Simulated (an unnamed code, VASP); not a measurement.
# MoS2: VASP beside the unnamed code, part 2 of 2

Wanted: the spread between two codes on one cell, functional and k mesh. The structure shown is the start of the unnamed-code relaxation below; VASP solves that cell, so the two are compared at the walk's first step.

VASP 6.6.1 and the unnamed code.

So far: Set-up; the unnamed code: relaxation, r2SCAN with D3(BJ).

### Step 3. VASP: single point, r2SCAN with D3(BJ), start cell

Level of this step: r2SCAN with D3(BJ), no spin polarisation; plane waves and PAW (S, Mo_sv) (VASP).

The same cell, functional, mesh and smearing now go to VASP, with its own data sets.

Lines of VASP's logs that name or quote its potential files are left out.

File INCAR:

```
SYSTEM = MoS2
PREC = Accurate
ENCUT = 440
EDIFF = 1E-06
NELM = 200
ISMEAR = -1
SIGMA = 0.02
LREAL = .FALSE.
ALGO = All
METAGGA = R2SCAN
IVDW = 12
VDW_S6 = 1
VDW_S8 = 0.78981345
VDW_A1 = 0.49484001
VDW_A2 = 5.73083694
LASPH = .TRUE.
NBANDS = 48
LORBIT = 11
LWAVE = .FALSE.
LCHARG = .FALSE.
ISIF = 2
GGA_COMPAT = .FALSE.
EFERMI = MIDGAP
LMIXTAU = .TRUE.
KPAR = 2
ISEARCH = 1
```

File POSCAR:

```
MoS2
1.0
    3.1690000000      0.0000000000      0.0000000000
   -1.5845000000      2.7444350000      0.0000000000
    0.0000000000      0.0000000000     31.4542960000
S Mo
6 3
Direct
    0.3333332726      0.6666665452      0.7456627228
    0.3333332726      0.6666665452      0.6461438527
    0.6666667274      0.3333334548      0.5497594351
    0.6666667274      0.3333334548      0.4502405649
    0.3333332726      0.6666665452      0.3538561473
    0.3333332726      0.6666665452      0.2543372772
    0.6666667274      0.3333334548      0.6959032877
    0.3333332726      0.6666665452      0.5000000000
    0.6666667274      0.3333334548      0.3040967123
```

File KPOINTS:

```
Automatic mesh
0
Gamma
12 12 1
0 0 0
```

Potentials, in the order of the species: S and Mo_sv (PBE family, release 64).

Run with:

```sh
mpirun -np 2 vasp_std
```

Numbers of over 12 decimals in the logs are rounded to 6 here.

The program printed:

```text
[banner, memory and clock lines left out]
running    2 mpi-ranks, on    1 nodes
 distrk:  each k-point on    1 cores,    2 groups
 distr:  one band on    1 cores,    1 groups

 POSCAR found type information on POSCAR S Mo
 POSCAR found :  2 types and       9 ions
|                                                                             |
|               ----> ADVICE to this user running VASP <----                  |
|                                                                             |
|     You enforced a specific xc type in the INCAR file but a different       |
|     [... a line on the potential file left out ...]
|     I HOPE YOU KNOW WHAT YOU ARE DOING!                                     |
|                                                                             |

 LDA part: xc-table for (None), standard interpolation
 POSCAR, INCAR and KPOINTS ok, starting setup
 FFT: planning ... GRIDC
 FFT: planning ... GRID_SOFT
 FFT: planning ... GRID
 WAVECAR not read
 entering main loop
       N       E                     dE             d eps       ncg     rms           ort
DAV:   1     0.518003012973E+03    0.51800E+03   -0.40831E+04   912   0.131E+03
DAV:   2    -0.122178089142E+03   -0.64018E+03   -0.62065E+03   912   0.338E+02
DAV:   3    -0.162405005680E+03   -0.40227E+02   -0.39417E+02   912   0.759E+01
DAV:   4    -0.163987703570E+03   -0.15827E+01   -0.15735E+01   912   0.140E+01
DAV:   5    -0.164029835013E+03   -0.42131E-01   -0.42078E-01   912   0.233E+00
SDA:   6    -0.123192793100E+03    0.40837E+02   -0.42078E-01   912   0.754E+02   0.000E+00
 gam= 0.000 g(H,U,f)=  0.545E+02 0.210E+02 0.857E-10 ort(H,U,f) = 0.000E+00 0.000E+00 0.000E+00
 gam= 0.000 trial= 0.400  step=  0.2525 mean=  0.4000
CGA:   7    -0.132945555279E+03   -0.97528E+01   -0.95220E+01   912   0.842E+01   0.203E+00
 gam= 0.112 g(H,U,f)=  0.773E+01 0.688E+00 0.184E-11 ort(H,U,f) =-0.349E+01 0.370E+01-0.723E-11
 gam= 0.112 trial= 0.385  step=  0.3020 mean=  0.3852
CGA:   8    -0.134220317017E+03   -0.12748E+01   -0.12740E+01   912   0.353E+01  -0.294E-02
 gam= 0.419 g(H,U,f)=  0.344E+01 0.848E-01 0.176E-11 ort(H,U,f) =-0.102E+00 0.994E-01 0.364E-12
 gam= 0.419 trial= 0.377  step=  0.2730 mean=  0.3769
CGA:   9    -0.134701676060E+03   -0.48136E+00   -0.48122E+00   912   0.139E+01   0.213E-02
 gam= 0.394 g(H,U,f)=  0.137E+01 0.217E-01 0.272E-12 ort(H,U,f) =-0.340E-01 0.361E-01-0.739E-12
 gam= 0.394 trial= 0.367  step=  0.2453 mean=  0.3665
CGA:  10    -0.134872339836E+03   -0.17066E+00   -0.17066E+00   912   0.547E+00   0.452E-03
 gam= 0.393 g(H,U,f)=  0.542E+00 0.503E-02 0.235E-11 ort(H,U,f) =-0.222E-01 0.226E-01 0.772E-11
 gam= 0.393 trial= 0.354  step=  0.3133 mean=  0.3544
CGA:  11    -0.134958050326E+03   -0.85710E-01   -0.85723E-01   912   0.218E+00   0.559E-04
 gam= 0.398 g(H,U,f)=  0.217E+00 0.134E-02 0.748E-13 ort(H,U,f) =-0.572E-02 0.577E-02 0.187E-12
 gam= 0.398 trial= 0.350  step=  0.3339 mean=  0.3503
CGA:  12    -0.134994433144E+03   -0.36383E-01   -0.36385E-01   912   0.106E+00   0.313E-04
 gam= 0.486 g(H,U,f)=  0.102E+00 0.431E-02 0.111E-13 ort(H,U,f) = 0.243E-03-0.212E-03 0.179E-13
 gam= 0.486 trial= 0.349  step=  0.3780 mean=  0.3487
CGA:  13    -0.135014451510E+03   -0.20018E-01   -0.20017E-01   912   0.530E-01   0.597E-04
 gam= 0.501 g(H,U,f)=  0.493E-01 0.368E-02 0.886E-13 ort(H,U,f) =-0.312E-02 0.318E-02 0.227E-12
 gam= 0.501 trial= 0.352  step=  0.4231 mean=  0.3516
CGA:  14    -0.135025677027E+03   -0.11226E-01   -0.11224E-01   912   0.277E-01   0.493E-04
 gam= 0.523 g(H,U,f)=  0.274E-01 0.386E-03 0.108E-13 ort(H,U,f) =-0.996E-03 0.105E-02 0.184E-12
 gam= 0.523 trial= 0.359  step=  0.4295 mean=  0.3587
CGA:  15    -0.135031639302E+03   -0.59623E-02   -0.59641E-02   912   0.132E-01  -0.531E-04
 gam= 0.476 g(H,U,f)=  0.126E-01 0.632E-03 0.115E-18 ort(H,U,f) =-0.988E-03 0.935E-03-0.170E-19
 gam= 0.476 trial= 0.366  step=  0.4517 mean=  0.3658
CGA:  16    -0.135034610688E+03   -0.29714E-02   -0.29752E-02   912   0.638E-02  -0.862E-04
 gam= 0.483 g(H,U,f)=  0.563E-02 0.746E-03 0.167E-18 ort(H,U,f) =-0.130E-02 0.121E-02 0.160E-18
 gam= 0.483 trial= 0.374  step=  0.4598 mean=  0.3744
CGA:  17    -0.135036066188E+03   -0.14555E-02   -0.14568E-02   912   0.259E-02  -0.304E-04
 gam= 0.407 g(H,U,f)=  0.253E-02 0.587E-04 0.442E-19 ort(H,U,f) =-0.105E-03 0.746E-04 0.135E-18
 gam= 0.407 trial= 0.383  step=  0.4866 mean=  0.3829
CGA:  18    -0.135036694269E+03   -0.62808E-03   -0.62780E-03   912   0.116E-02   0.572E-05
 gam= 0.449 g(H,U,f)=  0.108E-02 0.799E-04 0.423E-20 ort(H,U,f) = 0.101E-03-0.957E-04 0.288E-19
 gam= 0.449 trial= 0.393  step=  0.4797 mean=  0.3933
CGA:  19    -0.135036974803E+03   -0.28053E-03   -0.27989E-03   912   0.459E-03   0.155E-04
 gam= 0.394 g(H,U,f)=  0.454E-03 0.502E-05 0.192E-20 ort(H,U,f) = 0.586E-05 0.968E-05 0.105E-19
 gam= 0.394 trial= 0.402  step=  0.5092 mean=  0.4019
CGA:  20    -0.135037093978E+03   -0.11917E-03   -0.11839E-03   912   0.200E-03   0.146E-04
 gam= 0.437 g(H,U,f)=  0.196E-03 0.485E-05 0.490E-22 ort(H,U,f) = 0.142E-04 0.395E-06 0.230E-21
 gam= 0.437 trial= 0.413  step=  0.5726 mean=  0.4127
CGA:  21    -0.135037153434E+03   -0.59456E-04   -0.59204E-04   912   0.110E-03   0.323E-05
 gam= 0.550 g(H,U,f)=  0.975E-04 0.126E-04 0.306E-21 ort(H,U,f) = 0.191E-05 0.131E-05-0.753E-21
 gam= 0.550 trial= 0.429  step=  0.5441 mean=  0.4287
CGA:  22    -0.135037183708E+03   -0.30274E-04   -0.30450E-04   912   0.672E-04  -0.303E-05
 gam= 0.610 g(H,U,f)=  0.593E-04 0.786E-05 0.867E-21 ort(H,U,f) = 0.681E-06-0.371E-05-0.540E-21
 gam= 0.610 trial= 0.440  step=  0.4540 mean=  0.4402
CGA:  23    -0.135037198538E+03   -0.14830E-04   -0.14838E-04   912   0.411E-04  -0.928E-06
 gam= 0.612 g(H,U,f)=  0.361E-04 0.500E-05 0.215E-21 ort(H,U,f) = 0.160E-05-0.253E-05 0.488E-22
 gam= 0.612 trial= 0.442  step=  0.4258 mean=  0.4416
CGA:  24    -0.135037207175E+03   -0.86365E-05   -0.86394E-05   912   0.177E-04   0.253E-06
 gam= 0.429 g(H,U,f)=  0.164E-04 0.122E-05 0.126E-21 ort(H,U,f) = 0.314E-06-0.614E-07 0.147E-21
 gam= 0.429 trial= 0.440  step=  0.4726 mean=  0.4400
CGA:  25    -0.135037211377E+03   -0.42028E-05   -0.42004E-05   912   0.708E-05   0.182E-06
 gam= 0.401 g(H,U,f)=  0.690E-05 0.176E-06 0.216E-23 ort(H,U,f) = 0.348E-06-0.166E-06 0.261E-22
 gam= 0.401 trial= 0.443  step=  0.5769 mean=  0.4433
CGA:  26    -0.135037213443E+03   -0.20652E-05   -0.20632E-05   912   0.361E-05   0.202E-07
 gam= 0.510 g(H,U,f)=  0.334E-05 0.270E-06 0.152E-23 ort(H,U,f) = 0.221E-07-0.184E-08-0.763E-23
 gam= 0.510 trial= 0.457  step=  0.5294 mean=  0.4566
CGA:  27    -0.135037214393E+03   -0.95055E-06   -0.95934E-06   912   0.232E-05  -0.247E-06
 gam= 0.642 g(H,U,f)=  0.198E-05 0.345E-06 0.150E-22 ort(H,U,f) =-0.726E-07-0.175E-06 0.614E-23
 gam= 0.642 trial= 0.464  step=  0.5075 mean=  0.4639
 final diagonalization occupied
   1 F= -.13661175E+03 E0= -.13661175E+03  d E =-.140823E-11
```

OUTCAR, selected parts (step 3):

```text
ion  position               nearest neighbor table
   1  0.333  0.667  0.746-   7 2.41   7 2.41   7 2.41
   2  0.333  0.667  0.646-   7 2.41   7 2.41   7 2.41
   3  0.667  0.333  0.550-   8 2.41   8 2.41   8 2.41
   4  0.667  0.333  0.450-   8 2.41   8 2.41   8 2.41
   5  0.333  0.667  0.354-   9 2.41   9 2.41   9 2.41
   6  0.333  0.667  0.254-   9 2.41   9 2.41   9 2.41
   7  0.667  0.333  0.696-   2 2.41   2 2.41   1 2.41   1 2.41   2 2.41   1 2.41
   8  0.333  0.667  0.500-   3 2.41   4 2.41   3 2.41   4 2.41   3 2.41   4 2.41
   9  0.667  0.333  0.304-   5 2.41   5 2.41   6 2.41   6 2.41   5 2.41   6 2.41

  LATTYP: Found a hexagonal cell.
 ALAT       =     3.1690000000
 C/A-ratio  =     9.9256219628

 Subroutine GETGRP returns: Found 12 space group operations
 (whereof 12 operations were pure point group operations)

The static configuration has the point symmetry D_3h.

 Found     19 irreducible k-points:

   k-points           NKPTS =     19   k-points in BZ     NKDIM =     19   number of bands    NBANDS=     48

   dimension x,y,z NGX =    24 NGY =   24 NGZ =  216
   dimension x,y,z NGXF=    48 NGYF=   48 NGZF=  432

   ENCUT  =  440.0 eV  32.34 Ry    5.69 a.u.   5.42  5.42 53.80*2*pi/ulx,y,z

   NELECT =      78.0000    total number of electrons

 k-points in reciprocal lattice and weights: Automatic mesh
   0.00000000  0.00000000  0.00000000       0.007
   0.08333333  0.00000000  0.00000000       0.042
   0.16666667  0.00000000  0.00000000       0.042
   0.25000000  0.00000000  0.00000000       0.042
   0.33333333  0.00000000  0.00000000       0.042
   0.41666667  0.00000000  0.00000000       0.042
   0.50000000  0.00000000  0.00000000       0.021
   0.08333333  0.08333333  0.00000000       0.042
   0.16666667  0.08333333  0.00000000       0.083
[...]
0.33333333  0.25000000  0.00000000       0.083
   0.33333333  0.33333333  0.00000000       0.014

 average (electrostatic) potential at core
       1 -92.7556       2 -92.7686       3 -92.7734       4 -92.7734       5 -92.7686
       6 -92.7556       7 -85.3495       8 -85.3519       9 -85.3495

 E-fermi :   2.4387

 k-point     1 :       0.0000    0.0000    0.0000
  band No.  band energies     occupation
    ...
     35      -0.1661      2.00000
     36       0.2639      2.00000
     37       1.1226      2.00000
     38       1.6615      2.00000
     39       1.9925      2.00000
     40       4.3511      0.00000
     41       4.3627      0.00000
     42       4.3709      0.00000
     43       4.3731      0.00000
     44       4.4018      0.00000
    ...

 k-point     2 :       0.0833    0.0000    0.0000
  band No.  band energies     occupation
    ...
     35       0.1032      2.00000
     36       0.5334      2.00000
     37       1.1097      2.00000
     38       1.5674      2.00000
     39       1.8148      2.00000
     40       4.2646      0.00000
     41       4.2674      0.00000
     42       4.2863      0.00000
     43       4.3367      0.00000
     44       4.3788      0.00000
    ...

 k-point     3 :       0.1667    0.0000    0.0000
  band No.  band energies     occupation
    ...
     35       0.1919      2.00000
     36       0.5594      2.00000
     37       0.9765      2.00000
     38       1.1970      2.00000
     39       1.2860      2.00000
     40       3.7701      0.00000
     41       3.9131      0.00000
     42       4.0971      0.00000
     43       4.1024      0.00000
     44       4.1888      0.00000
    ...

 Edisp (eV)   -1.57454

  Total      -0.58041    -0.58041    -1.94201     0.00000    -0.00000     0.00000
  in kB      -3.39928    -3.39928   -11.37382     0.00000    -0.00000     0.00000
  external pressure =       -6.06 kB  Pullay stress =        0.00 kB

  energy-cutoff  :      440.00
  volume of cell :      273.56
      direct lattice vectors                 reciprocal lattice vectors
     3.169000000  0.000000000  0.000000000     0.315556958  0.182186862  0.000000000
    -1.584500000  2.744435000  0.000000000     0.000000000  0.364373724  0.000000000
     0.000000000  0.000000000 31.454296000     0.000000000  0.000000000  0.031792160

 POSITION                                       TOTAL-FORCE (eV/Angst)
 -----------------------------------------------------------------------------------
      0.00000      1.82962     23.45430        -0.000000      0.000000     -0.191233
      0.00000      1.82962     20.32400         0.000000     -0.000000      0.221963
      1.58450      0.91481     17.29230         0.000000      0.000000     -0.233130
      1.58450      0.91481     14.16200         0.000000      0.000000      0.233130
      0.00000      1.82962     11.13030         0.000000     -0.000000     -0.221963
      0.00000      1.82962      8.00000        -0.000000      0.000000      0.191233
      1.58450      0.91481     21.88915        -0.000000     -0.000000      0.003995
      0.00000      1.82962     15.72715         0.000000     -0.000000      0.000000
      1.58450      0.91481      9.56515        -0.000000     -0.000000     -0.003995
 -----------------------------------------------------------------------------------
    total drift:                                0.000001     -0.000288      0.000000

  FREE ENERGIE OF THE ION-ELECTRON SYSTEM (eV)
  ---------------------------------------------------
  free  energy   TOTEN  =      -136.6117539413 eV

  energy  without entropy=     -136.6117539413  energy(sigma->0) =     -136.61175394

 total charge
# of ion       s       p       d       tot
------------------------------------------
    1        1.354   2.366   0.000   3.720
    2        1.356   2.365   0.000   3.721
    3        1.356   2.364   0.000   3.720
    4        1.356   2.364   0.000   3.720
    5        1.356   2.365   0.000   3.721
    6        1.354   2.366   0.000   3.720
    7        2.283   6.221   3.905  12.410
    8        2.284   6.221   3.906  12.411
    9        2.283   6.221   3.905  12.410
--------------------------------------------------
tot         14.985  32.853  11.716  59.554

[... 3 further parts left out ...]
```

This run has no spin polarisation, so a moment on Mo, if there is one, isn't seen.

### Step 4. Side by side

Known differences besides the potentials themselves: VASP keeps PBE cores, the unnamed code makes them for the functional; the cutoff is 500 eV in the unnamed code and 440 eV in VASP. Total energies have different zeros and are not compared.

Forces (eV/Å; atoms numbered as in POSCAR):

| atom | unnamed code x, y, z | VASP x, y, z |
| --- | --- | --- |
| S1 | 0.000, 0.000, -0.199 | 0.000, 0.000, -0.191 |
| S2 | 0.000, 0.000, 0.223 | 0.000, 0.000, 0.222 |
| S3 | 0.000, 0.000, -0.237 | 0.000, 0.000, -0.233 |
| S4 | 0.000, 0.000, 0.237 | 0.000, 0.000, 0.233 |
| S5 | 0.000, 0.000, -0.223 | 0.000, 0.000, -0.222 |
| S6 | 0.000, 0.000, 0.199 | 0.000, 0.000, 0.191 |
| Mo7 | 0.000, 0.000, -0.004 | 0.000, 0.000, 0.004 |
| Mo8 | 0.000, 0.000, 0.000 | 0.000, 0.000, 0.000 |
| Mo9 | 0.000, 0.000, 0.004 | 0.000, 0.000, -0.004 |

The forces differ by 3.3 meV/Å r.m.s., which is 3.2 % of the r.m.s. force of 0.102 eV/Å (both taken over all components). Where the cell holds vacuum, a pressure given here is an average over it and none of the material.

### Step 5. Summary of results

* r.m.s. force difference (single point, r2SCAN with D3(BJ), start cell): 3.3 meV/Å

**Reading.** The r.m.s. force difference is 3.3 meV/Å (single point, r2SCAN with D3(BJ), start cell), within the 12 meV/Å picked in this series as the mark of a large difference. VASP runs on this material, other cells and data sets included, that failed, at least at their first try: single point, r2SCAN (not converged) and single point, r2SCAN (timeout). Such differences can come from data sets, numerical settings and the points named under the comparisons, not from the functional's error against experiment.

[Lines on the potential files, build, host, timing and source positions are cut from VASP's logs without a mark.]

[Logs are printed without paths, hosts, clocks, repeated set-up lines and the standing remarks that a program may print on its own settings, such as how far it seeks lower states.]

[Hosts, paths, dates, database ids (printed as entryN), source tags and the programs' standing remarks are cut or masked in the printed files.]

[VASP runs that did not converge can be left out without a line of their own.]
